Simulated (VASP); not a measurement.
Set up this calculation in VASP 6.6.1, as the native input.

```yaml
Task: G0W0 quasiparticle levels
Functional: PBE
Potentials_or_basis: VASP PAW PBE potentials, release 64 (Zr_sv_GW, S_GW)
Cutoff: 500 eV
k_mesh: 6 × 6 × 2
Occupations: gaussian, width 0.01 eV
Spin: no spin polarisation
Dipole_correction: no
GW_scheme: G0W0
GW_iterations: 1
Cutoff_of_the_response_function: 200
Frequency_points: 48
Empty_bands: 473
Further_INCAR_settings: ALGO = EVGW0; EDIFF = 1e-08; NBANDS = 485
```

ZrS2:

```
Zr S
1.0
     3.67440    0.00000    0.00000
    -1.83720    3.18212    0.00000
     0.00000    0.00000    5.85686
Zr S
1 2
Direct
  0.00000 0.00000 0.00000
  0.33333 0.66667 0.24623
  0.66667 0.33333 0.75377
```

These files were run (other wordings do the same):

POSCAR

```
ZrS2
1.0
    3.6743990845      0.0000000000      0.0000000000
   -1.8371995423      3.1821229508      0.0000000000
    0.0000000000      0.0000000000      5.8568562691
Zr S
1 2
Direct
    0.0000000000      0.0000000000      0.0000000000
    0.3333333333      0.6666666667      0.2462324601
    0.6666666667      0.3333333333      0.7537675399
```

INCAR.step1

```
SYSTEM = ZrS2
PREC     = Accurate       ! precision mode
ENCUT    = 500            ! plane-wave cutoff, eV
EDIFF    = 1E-8           ! SCF threshold, eV
ISMEAR   = 0              ! smearing method
SIGMA    = 0.01           ! smearing width, eV
LREAL    = .FALSE.        ! projectors in reciprocal space
LASPH    = .TRUE.         ! aspherical terms in the spheres
NELM     = 100            ! most SCF steps
ALGO     = Normal         ! electronic algorithm
LWAVE    = .TRUE.         ! write WAVECAR
LCHARG   = .FALSE.        ! write CHGCAR
GGA      = PE             ! functional
```

INCAR.step2

```
SYSTEM = ZrS2
PREC     = Accurate       ! precision mode
ENCUT    = 500            ! plane-wave cutoff, eV
EDIFF    = 1E-8           ! SCF threshold, eV
ISMEAR   = 0              ! smearing method
SIGMA    = 0.01           ! smearing width, eV
LREAL    = .FALSE.        ! projectors in reciprocal space
LASPH    = .TRUE.         ! aspherical terms in the spheres
NELM     = 1              ! most SCF steps
ALGO     = Exact          ! electronic algorithm
LWAVE    = .TRUE.         ! write WAVECAR
LCHARG   = .FALSE.        ! write CHGCAR
GGA      = PE             ! functional
NBANDS   = 485            ! bands
LOPTICS  = .TRUE.         ! frequency-dependent dielectric function
ISTART   = 1
```

INCAR.step3

```
SYSTEM = ZrS2
PREC     = Accurate       ! precision mode
ENCUT    = 500            ! plane-wave cutoff, eV
EDIFF    = 1E-8           ! SCF threshold, eV
ISMEAR   = 0              ! smearing method
SIGMA    = 0.01           ! smearing width, eV
LREAL    = .FALSE.        ! projectors in reciprocal space
LASPH    = .TRUE.         ! aspherical terms in the spheres
ALGO     = EVGW0          ! electronic algorithm
LWAVE    = .FALSE.        ! write WAVECAR
LCHARG   = .FALSE.        ! write CHGCAR
GGA      = PE             ! functional
NELMGW   = 1            
NBANDS   = 485            ! bands
ENCUTGW  = 200            ! cutoff of the response function
NOMEGA   = 48             ! frequency points
PRECFOCK = Fast         
ISTART   = 1            
NBANDSGW = 20
```

KPOINTS

```
regular mesh
0
G
  6 6 2
  0 0 0
```

Potentials or basis: VASP PAW PBE potentials, release 64 (Zr_sv_GW, S_GW).

Launch:

```bash
$ cat potpaw_PBE.64/Zr_sv_GW/POTCAR potpaw_PBE.64/S_GW/POTCAR > POTCAR
$ cp INCAR.step1 INCAR
$ mpirun -np 1 vasp_std > vasp.out
$ cp INCAR.step2 INCAR
$ mpirun -np 1 vasp_std > vasp.out
$ cp INCAR.step3 INCAR
$ mpirun -np 1 vasp_std > vasp.out
```

Results of the run:

The quasiparticle gap is 1.97 eV. The least direct quasiparticle gap is 2.71 eV, the band gap of the starting levels on the mesh is 0.88 eV and the least direct gap of the starting levels on the mesh is 1.49 eV.

Caveat: the k points lie up to 0.54 Å⁻¹ apart; screening cutoff and mesh are small and nothing is extrapolated, so the quasiparticle values aren't converged.

Run time: 39 min on 1 thread of Intel(R) Xeon(R) 6975P-C (Granite Rapids), on a shared host, peak memory 1.6 GiB.

A second look at the settings:

The output of the VASP run above holds a warning:

```
Automatic setting of frequency mesh for GW failed. Frequency mesh
properly not suitable for determining QP energies. Consider
increasing number of kpoints.
```

The frequency grid, with NOMEGA = 48 and OMEGAMAX left to VASP, is too coarse for a Kohn–Sham gap of 0.88 eV. By default VASP stretches the grid to reach the deepest valence level, and Zr_sv_GW holds deep semicore states, so few points are left for the transitions near the gap. The warning speaks of k-points, but it appears when OMEGAMAX/NOMEGA is more than about half the Kohn–Sham gap, and a denser frequency grid ends it on the same k mesh.

The run was repeated with these lines in the INCAR, and nothing else changed:

```
NOMEGA = 96
OMEGAMAX = 30
```

The warning no longer appears. A third run, with NOMEGA = 192, tests whether that is enough.

|  | first run | second run | third run |
| --- | --- | --- | --- |
| quasiparticle gap (eV) | 1.97 | 1.83 | 1.80 |
| least direct quasiparticle gap (eV) | 2.71 | 2.56 | 2.53 |

The coarse grid made the gap 0.14 eV wider than the second run's. Refining further moves it by only 0.03 eV, so about 1.80 eV is the value to keep from these settings. The k mesh, the bands and the response cutoff are unchanged, so this says nothing about their convergence.

All runs used VASP 6.6.1, the later ones in a build with local bug fixes that don't change this comparison. The second took 60 min on one core of an Intel Xeon 6975P-C, on a shared host.
